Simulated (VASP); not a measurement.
# GaP (R3m) in VASP: dielectric tensor with r2SCAN

Aim: the dielectric tensor of GaP with r2SCAN.

All numbers are computed with VASP 6.6.1; they aren't measurements. Logs are shortened: lines on timing, memory, paths and dates and some standing lists are left out, and cuts for length are marked.

### 1 The cell of the first run

It takes space group R3m (No. 160, trigonal). Conventional cell: a = 3.970 Å, b = 3.970 Å, c = 9.329 Å, α = 90.00°, β = 90.00°, γ = 120.00°. Within 3.1 Å of Ga (site symmetry 3m) lie 4 P at 2.36 to 2.41 Å. Within 3.1 Å of P (site symmetry 3m) lie 4 Ga at 2.36 to 2.41 Å.

### 2 Dielectric tensor, r2SCAN (epitaxial 111 strain +3.0%)

Input file INCAR:

```
ALGO = Normal ; EDIFF = 1E-8
ENCUT = 520 ; ISIF = 2
ISMEAR = 0 ; LASPH = True
LCALCEPS = True ; LCHARG = False
LMIXTAU = True ; LREAL = False
LWAVE = False ; METAGGA = R2SCAN
NELM = 80 ; PREC = Accurate
SIGMA = 0.01
```

Input file KPOINTS:

```
k-points
0
Gamma
  6 6 6
```

Input file POSCAR:

```
GaP
1.0
   -0.0760030886      2.7311581774      2.7311581774
    2.7311581774     -0.0760030886      2.7311581774
    2.7311581774      2.7311581774     -0.0760030886
Ga P
1 1
Direct
   -0.0017104859     -0.0017104859     -0.0017104859
    0.2517104859      0.2517104859      0.2517104859
```

Potentials or basis: VASP PAW PBE potentials, release 64 (Ga_d, P).

Run with:

```console
cat potpaw_PBE.64/Ga_d/POTCAR potpaw_PBE.64/P/POTCAR > POTCAR
mpirun -np 1 vasp_std > vasp.out
```

OUTCAR:

```text
EDIFF = 1E-8
   ENCUT = 520
   ISIF = 2
   ISMEAR = 0
   LASPH = True
   LREAL = False
   METAGGA = R2SCAN
   NELM = 80
   PREC = Accurate

 ion  position               nearest neighbor table
   1  0.998  0.998  0.998-   2 2.36   2 2.41   2 2.41   2 2.41
   2  0.252  0.252  0.252-   1 2.36   1 2.41   1 2.41   1 2.41

  LATTYP: Found a trigonal (rhomboedric) cell.
 ALAT       =     3.8631886376
 COS(alpha) =     0.4719890910

  Lattice vectors:

 A1 = (  -0.0760030886,   2.7311581774,   2.7311581774)
 A2 = (   2.7311581774,  -0.0760030886,   2.7311581774)
 A3 = (   2.7311581774,   2.7311581774,  -0.0760030886)

Analysis of symmetry for initial positions (statically):
=====================================================================
 Subroutine PRICEL returns:
 Original cell was already a primitive cell.

 Routine SETGRP: Setting up the symmetry group for a
 trigonal (rhombohedral) supercell.

 Subroutine GETGRP returns: Found  6 space group operations
 (whereof  6 operations were pure point group operations)
 out of a pool of 12 trial point group operations.

The static configuration has the point symmetry C_3v.

Analysis of symmetry for dynamics (positions and initial velocities):
=====================================================================
 Subroutine PRICEL returns:
 Original cell was already a primitive cell.

 Routine SETGRP: Setting up the symmetry group for a
 trigonal (rhombohedral) supercell.

 Subroutine GETGRP returns: Found  6 space group operations
 (whereof  6 operations were pure point group operations)
 out of a pool of 12 trial point group operations.

The dynamic configuration has the point symmetry C_3v.

 Subroutine INISYM returns: Found  6 space group operations
 (whereof  6 operations are pure point group operations),
 and found     1 'primitive' translations

----------------------------------------------------------------------------------------

                                     Primitive cell

  volume of cell :      42.4450

  direct lattice vectors                    reciprocal lattice vectors
    -0.076003089  2.731158177  2.731158177    -0.175602592  0.180629168  0.180629168
     2.731158177 -0.076003089  2.731158177     0.180629168 -0.175602592  0.180629168
     2.731158177  2.731158177 -0.076003089     0.180629168  0.180629168 -0.175602592

  length of vectors
[... 137 lines left out ...]
 Fermi energy:         4.2554821464

 k-point     1 :       0.0000    0.0000    0.0000
  band No.  band energies     occupation
      1     -10.9368      2.00000
      2     -10.9334      2.00000
      3     -10.9325      2.00000
      4     -10.8359      2.00000
      5     -10.8359      2.00000
      6      -8.6703      2.00000
      7       3.9058      2.00000
      8       3.9061      2.00000
      9       4.1640      2.00000
     10   10000.0000      0.00000
     11   10000.0000      0.00000
     12   10000.0000      0.00000
     13   10000.0000      0.00000
[... 354 lines left out ...]
  band No.  band energies     occupation
      1     -11.0336      2.00000
      2     -10.8919      2.00000
      3     -10.8771      2.00000
      4     -10.8544      2.00000
      5     -10.8234      2.00000
      6      -5.7356      2.00000
      7      -2.5880      2.00000
      8       0.6674      2.00000
      9       0.8750      2.00000
     10   10000.0000      0.00000
     11   10000.0000      0.00000
     12   10000.0000      0.00000
     13   10000.0000      0.00000

 [... further k-points ...]

------------------------ aborting loop because EDIFF is reached ----------------------------------------

            Ionic dipole moment: p[ion]=(     6.65919     6.65919     6.65919 ) |e| Angst

 Total electronic dipole moment: p[elc]=(     0.10280     0.10280     0.12282 ) |e| Angst

 MACROSCOPIC STATIC DIELECTRIC TENSOR (including local field effects)
 ------------------------------------------------------
           9.334453    -0.196706    -0.196706
          -0.196706     9.334453    -0.196706
          -0.196706    -0.196706     9.334453
 ------------------------------------------------------

 PIEZOELECTRIC TENSOR (including local field effects) (e Angst)
          XX          YY          ZZ          XY          YZ          ZX
  --------------------------------------------------------------------------------
  x    -0.13227     0.13095     0.13095     0.02090    -2.16293     0.02088
  y     0.13095    -0.13227     0.13095     0.02088     0.02090    -2.16293
  z     0.13095     0.13095    -0.13227    -2.16293     0.02088     0.02090

 PIEZOELECTRIC TENSOR (including local field effects) (C/m^2)
          XX          YY          ZZ          XY          YZ          ZX
  --------------------------------------------------------------------------------
  x    -0.04993     0.04943     0.04943     0.00789    -0.81645     0.00788
  y     0.04943    -0.04993     0.04943     0.00788     0.00789    -0.81645
  z     0.04943     0.04943    -0.04993    -0.81645     0.00788     0.00789

 BORN EFFECTIVE CHARGES (including local field effects) (in |e|, cummulative output)
 ---------------------------------------------------------------------------------
 ion    1
    1     2.23732    -0.05602    -0.05602
    2    -0.05602     2.23732    -0.05602
    3    -0.05602    -0.05602     2.23732
 ion    2
    1    -2.23732     0.05602     0.05602
    2     0.05602    -2.23732     0.05602
    3     0.05602     0.05602    -2.23732

  FORCE on cell =-STRESS in cart. coord.  units (eV):
  Direction    XX          YY          ZZ          XY          YZ          ZX
  --------------------------------------------------------------------------------------
  -------------------------------------------------------------------------------------
  Total       -0.9732272     -0.9732272     -0.9732272      0.4848255      0.4848255      0.4848255
  in kB      -36.7365614    -36.7365614    -36.7365614     18.3007850     18.3007850     18.3007850
  external PRESSURE =     -36.7365614 kB  Pullay stress =       0.0000000 kB

 VOLUME and BASIS-vectors are now :
 -----------------------------------------------------------------------------
  energy-cutoff  :      520.00
  volume of cell :       42.44
      direct lattice vectors                 reciprocal lattice vectors
    -0.076003089  2.731158177  2.731158177    -0.175602592  0.180629168  0.180629168
     2.731158177 -0.076003089  2.731158177     0.180629168 -0.175602592  0.180629168
     2.731158177  2.731158177 -0.076003089     0.180629168  0.180629168 -0.175602592

 POSITION                                       TOTAL-FORCE (eV/Angst)
 -----------------------------------------------------------------------------------
      5.37710      5.37710      5.37710         0.005728      0.005728      0.005728
      1.35579      1.35579      1.35579        -0.005728     -0.005728     -0.005728
 -----------------------------------------------------------------------------------
    total drift:                                0.002170      0.002170      0.002170

  FREE ENERGIE OF THE ION-ELECTRON SYSTEM (eV)
  ---------------------------------------------------
  free  energy   TOTEN  =       -21.4078378910 eV

  energy  without entropy=      -21.4078378910  energy(sigma->0) =      -21.40783789
```

OSZICAR:

```text
N       E                     dE             d eps       ncg     rms          rms(c)
DAV:   1     0.673073147947E+02    0.67307E+02   -0.96213E+03   856   0.204E+03
DAV:   2    -0.172053399378E+02   -0.84513E+02   -0.81066E+02   917   0.340E+02
[... 13 lines left out ...]
DMP:  12    -0.214078377375E+02   -0.10977E-06   -0.84845E-07   884   0.102E-06   0.213E-06
DMP:  13    -0.214078378029E+02   -0.65495E-07   -0.50668E-07   884   0.576E-07   0.133E-06
DMP:  14    -0.214078378415E+02   -0.38582E-07   -0.30620E-07   884   0.340E-07   0.819E-07
DMP:  15    -0.214078378657E+02   -0.24190E-07   -0.19118E-07   884   0.208E-07   0.519E-07
DMP:  16    -0.214078378813E+02   -0.15590E-07   -0.12018E-07   884   0.126E-07   0.335E-07
DMP:  17    -0.214078378910E+02   -0.97079E-08   -0.76675E-08   884   0.794E-08   0.216E-07
   1 F= -.21407838E+02 E0= -.21407838E+02  d E =-.119011E-40
```

stdout:

```text
POSCAR found type information on POSCAR GaP
 POSCAR found :  2 types and       2 ions
 scaLAPACK will be used
 -----------------------------------------------------------------------------
[... 111 lines left out ...]
 p_tot=(  0.676E+01  0.678E+01  0.676E+01 )
dp_tot=( -0.433E-03  0.192E-01 -0.433E-03 )  diag[e(oo)]=(    ---    9.20073    ---   )
 p_tot=(  0.676E+01  0.678E+01  0.676E+01 )
dp_tot=( -0.444E-03  0.194E-01 -0.444E-03 )  diag[e(oo)]=(    ---    9.27511    ---   )
 p_tot=(  0.676E+01  0.678E+01  0.676E+01 )
dp_tot=( -0.450E-03  0.195E-01 -0.450E-03 )  diag[e(oo)]=(    ---    9.31000    ---   )
 p_tot=(  0.676E+01  0.678E+01  0.676E+01 )
dp_tot=( -0.455E-03  0.195E-01 -0.455E-03 )  diag[ [...]
```

It took 88 min on 1 thread of Intel Xeon 8259CL, shared host; peak memory 0.29 GiB.

Results:

```yaml
Band_gap_on_the_k_mesh: 1.30 eV (least direct gap 1.69 eV)
Electronic_dielectric_tensor_diagonal: 9.33
Born_charges_mean_of_the_diagonal: Ga +2.24; P -2.24 e
```

Electronic dielectric tensor:
```
 9.33 -0.20 -0.20
-0.20  9.33 -0.20
-0.20 -0.20  9.33
```

Born effective charge tensors (e):
atom 1, Ga
```
 2.24 -0.06 -0.06
-0.06  2.24 -0.06
-0.06 -0.06  2.24
```
atom 2, P
```
-2.24  0.06  0.06
 0.06 -2.24  0.06
 0.06  0.06 -2.24
```

Dipole moments of the cell (e·Å, modulo the quantum; the electronic one includes what the last applied field induces): ionic 6.659, 6.659, 6.659; electronic 0.103, 0.103, 0.123

Caveat: the cell differs from its parent crystal (epitaxial 111 strain +3.0%); the PAW data sets were made with another functional, which shifts forces and pressure a little. A k mesh can miss the band edges.

A closer look at the VASP input:

The output of the VASP run above holds a warning:

```
One or more components of EFIELD_PEAD are too large for comfort. In
all probability, you are too near to the onset of Zener tunneling.
Possible SOLUTIONS:
) Choose a smaller electric field.
) Use a less dense grid of k-points.
```

The finite field is too strong for this gap and k mesh. Near the onset of Zener tunnelling the polarised state is no longer stable, and the response needn't be linear. A weaker field also needs a tight EDIFF, as the signal shrinks with it.

The run was repeated with this line in the INCAR, all else as before:

```
EFIELD_PEAD = 0.002 0.002 0.002
```

The warning no longer appears.

|  | first run | second run |
| --- | --- | --- |
| electronic dielectric constant, mean of the diagonal | 9.33 | 9.31 |
| largest Born charge in size, mean of the diagonal (e) | 2.24 | 2.27 |

With the change the largest Born charge rises by 0.03 e. The weaker field's signal is nearer the noise of the electronic convergence, so the difference is a guide to the uncertainty rather than a correction.

Both runs used VASP 6.6.1, the later one in a build with local bug fixes that don't change this comparison. The second took 11 min on one core of an Intel Xeon 6975P-C, on a shared host.
